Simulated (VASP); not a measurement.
# NaF (I4/mmm) in VASP: a series of runs

Runs on NaF. Level: r2SCAN. Tasks: single point.

All numbers are computed with VASP 6.6.1; they aren't measurements. Logs are shortened: lines on timing, memory, paths and dates and some standing lists are left out, and cuts for length are marked.

### 1 The cell of the first run

The structure is tetragonal, space group I4/mmm (No. 139). Conventional cell: a = 3.249 Å, b = 3.249 Å, c = 4.337 Å, α = 90.00°, β = 90.00°, γ = 90.00°. Within 2.9 Å of Na (site symmetry 4/mmm) lie 6 F at 2.17 to 2.30 Å. F (site symmetry 4/mmm) has 6 Na at 2.17 to 2.30 Å within 2.9 Å.

### 2 Single point, r2SCAN (uniaxial x strain -5.6%)

The input, POSCAR:

```
NaF
1.0
    0.0000000000      2.2972417802      2.2972417802
    2.1685962405      0.0000000000      2.2972417802
    2.1685962405      2.2972417802      0.0000000000
Na F
1 1
Direct
    0.0000000000      0.0000000000      0.0000000000
    0.5000000000      0.5000000000      0.5000000000
```

The input, INCAR.step1:

```
SYSTEM = NaF
ALGO     = Normal         ! electronic algorithm
EDIFF    = 1E-5           ! SCF threshold, eV
ENCUT    = 660            ! plane-wave cutoff, eV
GGA      = PE             ! functional
GGA_COMPAT= .False.      
ISMEAR   = 0              ! smearing method
LASPH    = .True.         ! aspherical terms in the spheres
LCHARG   = .False.        ! write CHGCAR
LREAL    = .False.        ! projectors in reciprocal space
LWAVE    = .True.         ! write WAVECAR
NBANDS   = 15             ! bands
NELM     = 120            ! most SCF steps
PREC     = Accurate       ! precision mode
SIGMA    = 0.01           ! smearing width, eV
```

The input, INCAR.step2:

```
SYSTEM = NaF
ALGO     = Normal         ! electronic algorithm
EDIFF    = 1E-6           ! SCF threshold, eV
ENCUT    = 660            ! plane-wave cutoff, eV
GGA_COMPAT= .False.      
ISIF     = 2              ! what is computed and relaxed
ISMEAR   = 0              ! smearing method
ISTART   = 1            
LASPH    = .True.         ! aspherical terms in the spheres
LCHARG   = .False.        ! write CHGCAR
LMIXTAU  = .True.       
LREAL    = .False.        ! projectors in reciprocal space
LWAVE    = .False.        ! write WAVECAR
METAGGA  = R2SCAN         ! meta-GGA
NBANDS   = 15             ! bands
NELM     = 120            ! most SCF steps
PREC     = Accurate       ! precision mode
SIGMA    = 0.01           ! smearing width, eV
```

The input, KPOINTS:

```
k-points
0
Gamma
  10 10 10
  0 0 0
```

Potentials or basis: VASP PAW PBE potentials, release 64 (Na_sv, F).

Started as:

```console
$ cat potpaw_PBE.64/Na_sv/POTCAR potpaw_PBE.64/F/POTCAR > POTCAR
$ cp INCAR.step1 INCAR
$ mpirun -np 1 vasp_std > vasp.out
$ cp INCAR.step2 INCAR
$ mpirun -np 1 vasp_std > vasp.out
```

OUTCAR:

```text
SYSTEM = NaF
   EDIFF = 1E-6
   ENCUT = 660
   ISIF = 2
   ISMEAR = 0
   ISTART = 1
   LASPH = .True.
   LREAL = .False.
   METAGGA = R2SCAN
   NELM = 120
   PREC = Accurate

 ion  position               nearest neighbor table
   1  0.000  0.000  0.000-
   2  0.500  0.500  0.500-

  LATTYP: Found a body centered tetragonal cell.
 ALAT       =     3.2487904816
 C/A-ratio  =     1.3350176029

  Lattice vectors:

 A1 = (  -2.1685962405,   0.0000000000,  -2.2972417802)
 A2 = (  -2.1685962405,   0.0000000000,   2.2972417802)
 A3 = (   2.1685962405,   2.2972417802,   0.0000000000)

Analysis of symmetry for initial positions (statically):
=====================================================================
 Subroutine PRICEL returns:
 Original cell was already a primitive cell.

 Routine SETGRP: Setting up the symmetry group for a
 body centered tetragonal supercell.

 Subroutine GETGRP returns: Found 16 space group operations
 (whereof 16 operations were pure point group operations)
 out of a pool of 16 trial point group operations.

The static configuration has the point symmetry D_4h.

Analysis of symmetry for dynamics (positions and initial velocities):
=====================================================================
 Subroutine PRICEL returns:
 Original cell was already a primitive cell.

 Routine SETGRP: Setting up the symmetry group for a
 body centered tetragonal supercell.

 Subroutine GETGRP returns: Found 16 space group operations
 (whereof 16 operations were pure point group operations)
 out of a pool of 16 trial point group operations.

The dynamic configuration has the point symmetry D_4h.

 Subroutine INISYM returns: Found 16 space group operations
 (whereof 16 operations are pure point group operations),
 and found     1 'primitive' translations

----------------------------------------------------------------------------------------

                                     Primitive cell

  volume of cell :      22.8888

  direct lattice vectors                    reciprocal lattice vectors
     0.000000000  2.297241780  2.297241780    -0.230563897  0.217652319  0.217652319
     2.168596240  0.000000000  2.297241780     0.230563897 -0.217652319  0.217652319
     2.168596240  2.297241780  0.000000000     0.230563897  0.217652319 -0.217652319

  length of vectors
     3.248790482  3.159134288  3.159134288     0.384583897  0.384583897  0.384583897

  position of ions in fractional coordinates (direct lattice)
     0.000000000  0.000000000  0.000000000
     0.500000000  0.500000000  0.500000000

  ion indices of the primitive-cell ions
   primitive index   ion index
                 1           1
                 2           2

----------------------------------------------------------------------------------------

 KPOINTS: k-points

Automatic generation of k-mesh.
 Grid dimensions read from file:
 generate k-points for:   10   10   10

 Generating k-lattice:

  Cartesian coordinates                     Fractional coordinates (reciprocal lattice)
    -0.023056390  0.021765232  0.021765232     0.100000000  0.000000000  0.000000000
     0.023056390 -0.021765232  0.021765232     0.000000000  0.100000000 -0.000000000
     0.023056390  0.021765232 -0.021765232     0.000000000 -0.000000000  0.100000000

  Length of vectors
     0.038458390  0.038458390  0.038458390

  Shift w.r.t. Gamma in fractional coordinates (k-lattice)
     0.000000000  0.000000000  0.000000000

 Subroutine IBZKPT returns following result:
 ===========================================

 Found    102 irreducible k-points:

 Following reciprocal coordinates:
            Coordinates               Weight
  0.000000  0.000000  0.000000      1.000000
  0.100000  0.000000  0.000000      8.000000
  0.200000  0.000000  0.000000      8.000000
  0.300000 -0.000000 -0.000000      8.000000
  0.400000  0.000000  0.000000      8.000000
  0.500000 -0.000000 -0.000000      4.000000
[... 16 lines left out ...]
  0.300000  0.300000  0.000000      4.000000
  0.400000  0.300000  0.000000     16.000000
 [... further k-points ...]
   k-points           NKPTS =    102   k-points in BZ     NKDIM =    102   number of bands    NBANDS=     15
   number of dos      NEDOS =    301   number of ions     NIONS =      2
   total plane-waves  NPLWV =  21952
   dimension x,y,z NGX =    28 NGY =   28 NGZ =   28
   dimension x,y,z NGXF=    56 NGYF=   56 NGZF=   56
   ions per type =               1   1
   NGX,Y,Z   is equivalent  to a cutoff of  14.33, 14.73, 14.73 a.u.
   NGXF,Y,Z  is equivalent  to a cutoff of  28.66, 29.47, 29.47 a.u.
 SYSTEM =  NaF
   PREC   = accura    normal or accurate (medium, high low for compatibility)
   ISTART =      1    job   : 0-new  1-cont  2-samecut
   ICHARG =      0    charge: 1-file 2-atom 10-const
   ISPIN  =      1    spin polarized calculation?
   LNONCOLLINEAR =      F non collinear calculations
   LSORBIT =      F    spin-orbit coupling
   LASPH  =      T    aspherical Exc in radial PAW
   ENCUT  =  660.0 eV  48.51 Ry    6.96 a.u.   6.81  6.62  6.62*2*pi/ulx,y,z
   NELM   =    120;   NELMIN=  2; NELMDL=  0     # of ELM steps
   EDIFF  = 0.1E-05   stopping-criterion for ELM
   LREAL  =      F    real-space projection
   EDIFFG = 0.1E-04   stopping-criterion for IOM
   NSW    =      0    number of steps for IOM
   IBRION =     -1    ionic relax: 0-MD 1-quasi-New 2-CG
   NFREE  =      0    steps in history (QN), initial steepest desc. (CG)
   ISIF   =      2    stress and relaxation
   ISYM   =      2    0-nonsym 1-usesym 2-fastsym
   POTIM  = 0.5000    time-step for ionic-motion
   TEBEG  =    0.0;   TEEND  =   0.0 temperature during run
   PSTRESS=    0.0 pullay stress
   NELECT =      16.0000    total number of electrons
   NUPDOWN=      -1.0000    fix difference up-down
   EMIN   =  10.00;   EMAX   =-10.00  energy-range for DOS
   EFERMI =   0.00;   METHOD = LEGACY
   ISMEAR =     0;   SIGMA  =   0.01  broadening in eV -4-tet -1-fermi 0-gaus
   EFERMI_NEDOS =   21; number of points for ismear=-14 and -15
   IALGO  =     38    algorithm
   IMIX   =      4    mixing-type and parameters
     AMIX     =   0.40;   BMIX     =  1.00
     AMIX_MAG =   1.60;   BMIX_MAG =  1.00
  volume/ion in A,a.u.               =      11.44        77.23
  Fermi-wavevector in a.u.,A,eV,Ry     =   1.452917  2.745615 28.721459  2.110968
  Thomas-Fermi vector in A             =   2.570244
   LORBIT       =      0    0 simple, 1 ext, 2 COOP (PROOUT), +10 PAW based schemes
   METAGGA = R2SCAN    functional components
   LHFCALC =     F    Hartree Fock is set to
   AEXX    =    0.0000 exact exchange contribution
   IVDW    =     0    specifies the selected vdW correction
   LEPSILON=     F    determine dielectric tensor
   LRPA    =     F    only Hartree local field effects (RPA)
 non-spin polarized calculation
 Gauss-broadening in eV      SIGMA  =   0.01
  energy-cutoff  :      660.00
  volume of cell :       22.89
 maximum number of plane-waves:       917
   NGX = 13   NGY = 13   NGZ = 13

 number of electron      16.0000007 magnetization

 Free energy of the ion-electron system (eV)
  ---------------------------------------------------
  ext. energy  EPLUGINS =         0.00000000
  ---------------------------------------------------
  free energy    TOTEN  =       -12.53190698 eV

  energy without entropy =      -12.53190698  energy(sigma->0) =      -12.53190698

 E-fermi :  -1.6998     XC(G=0):  -9.9891

 val. band max:       -1.9199158633   @ k =   0.0000   0.0000   0.0000
 cond. band min:       5.6802142463   @ k =   0.0000   0.0000   0.0000
 fundamental gap:      7.6001301096
 Fermi energy:        -1.6997685468

 k-point     1 :       0.0000    0.0000    0.0000
  band No.  band energies     occupation
      1     -50.7749      2.00000
      2     -22.3648      2.00000
      3     -21.1467      2.00000
      4     -21.1467      2.00000
      5     -21.1328      2.00000
      6      -1.9328      2.00000
      7      -1.9328      2.00000
      8      -1.9199      2.00000
      9       5.6802      0.00000
     10      18.6741      0.00000
     11      18.6741      0.00000
     12      19.0806      0.00000
     13      21.4188      0.00000
     14      23.5981      0.00000
     15      25.4760      0.00000

 k-point     2 :       0.1000    0.0000    0.0000
  band No.  band energies     occupation
      1     -50.7732      2.00000
      2     -22.4173      2.00000
      3     -21.1468      2.00000
      4     -21.1393      2.00000
      5     -21.0685      2.00000
      6      -2.1372      2.00000
      7      -1.9645      2.00000
      8      -1.9516      2.00000
      9       6.0573      0.00000
     10      17.3579      0.00000
     11      18.8453      0.00000
     12      19.1385      0.00000
     13      23.1350      0.00000
     14      23.2812      0.00000
     15      25.0048      0.00000

 k-point     3 :       0.2000    0.0000    0.0000
  band No.  band energies     occupation
      1     -50.7687      2.00000
      2     -22.5341      2.00000
      3     -21.1514      2.00000
      4     -21.1396      2.00000
      5     -20.9103      2.00000
      6      -2.6269      2.00000
      7      -2.0470      2.00000
      8      -2.0227      2.00000
      9       7.0320      0.00000
     10      15.5190      0.00000
     11      19.2660      0.00000
     12      19.6794      0.00000
     13      22.7788      0.00000
     14      24.1724      0.00000
     15      24.9905      0.00000
[... 343 lines left out ...]
 k-point    23 :       0.3000    0.3000    0.0000
  band No.  band energies     occupation
      1     -50.7606      2.00000
      2     -22.3815      2.00000
      3     -21.1754      2.00000
      4     -21.1745      2.00000
      5     -21.0239      2.00000
      6      -3.0967      2.00000
      7      -2.2228      2.00000
      8      -2.1826      2.00000
      9       9.1021      0.00000
     10      13.8501      0.00000
     11      17.8308      0.00000
     12      19.8589      0.00000
     13      20.1586      0.00000
     14      26.5015      0.00000
     15      27.4728      0.00000

 k-point    24 :       0.4000    0.3000    0.0000
  band No.  band energies     occupation
      1     -50.7572      2.00000
      2     -22.3530      2.00000
      3     -21.2031      2.00000
      4     -21.1807      2.00000
      5     -21.0232      2.00000
      6      -3.2284      2.00000
      7      -2.3340      2.00000
      8      -2.2515      2.00000
      9      10.1460      0.00000
     10      13.3241      0.00000
     11      16.7013      0.00000
     12      20.0161      0.00000
     13      20.3878      0.00000
     14      26.3361      0.00000
     15      27.7096      0.00000

 [... further k-points ...]

------------------------ aborting loop because EDIFF is reached ----------------------------------------

  FORCE on cell =-STRESS in cart. coord.  units (eV):
  Direction    XX          YY          ZZ          XY          YZ          ZX
  --------------------------------------------------------------------------------------
  -------------------------------------------------------------------------------------
  Total        0.7333677     -0.4543104     -0.4543104      0.0000000      0.0000000      0.0000000
  in kB       51.3346053    -31.8010247    -31.8010247      0.0000000      0.0000000      0.0000000
  external PRESSURE =      -4.0891480 kB  Pullay stress =       0.0000000 kB

 VOLUME and BASIS-vectors are now :
 -----------------------------------------------------------------------------
  energy-cutoff  :      660.00
  volume of cell :       22.89
      direct lattice vectors                 reciprocal lattice vectors
     0.000000000  2.297241780  2.297241780    -0.230563897  0.217652319  0.217652319
     2.168596240  0.000000000  2.297241780     0.230563897 -0.217652319  0.217652319
     2.168596240  2.297241780  0.000000000     0.230563897  0.217652319 -0.217652319

 POSITION                                       TOTAL-FORCE (eV/Angst)
 -----------------------------------------------------------------------------------
      0.00000      0.00000      0.00000        -0.000000      0.000000     -0.000000
      2.16860      2.29724      2.29724         0.000000      0.000000      0.000000
 -----------------------------------------------------------------------------------
    total drift:                                0.000000      0.000000      0.000000

  FREE ENERGIE OF THE ION-ELECTRON SYSTEM (eV)
  ---------------------------------------------------
  free  energy   TOTEN  =       -12.5319069794 eV

  energy  without entropy=      -12.5319069794  energy(sigma->0) =      -12.53190698
```

Wall time 68 s (1 thread of Intel Xeon 6975P-C (Granite Rapids), shared host); peak memory 0.18 GiB.

What came out:

```
Free energy            : -12.5319 eV
Band gap on the k mesh : 7.60 eV
```

Caveat: the cell differs from its parent crystal (uniaxial x strain -5.6%); the cutoff is under 1.25 times the usual one of these potentials, so pressure, stress and relaxed cells hold a basis-set (Pulay) error; the PAW data sets were made with another functional, which shifts forces and pressure a little. A k mesh can miss the band edges.

[end of part 1 of 2]

Checking the settings:

A setting needs another look in one of the VASP runs behind these results (NaF, r2SCAN, 10×10×10 mesh, Na_sv). ENCUT = 660 eV leaves little margin over the default cutoff (ENMAX) of the Na_sv potential. An incomplete basis shows most in the stress, where it acts as a false pressure (Pulay stress), and so also in a relaxed cell. The usual choice for stresses is about 1.3 times the largest ENMAX.

So the calculation was run again with this line in the INCAR, all else as before:

```
ENCUT = 840
```

|  | first run | second run |
| --- | --- | --- |
| pressure (GPa) | -0.41 | 3.96 |
| gap on the k mesh (eV) | 7.60 | 7.60 |

With the change the pressure rises by 4.37 GPa. As far as this setting goes, the second run's values are the better ones. The other settings and the input cell are as before, and weren't tested.

Both runs used VASP 6.6.1, the later one in a build with local bug fixes that don't change this comparison. The second took 75 s on one core of an Intel Xeon 6975P-C, on a shared host.
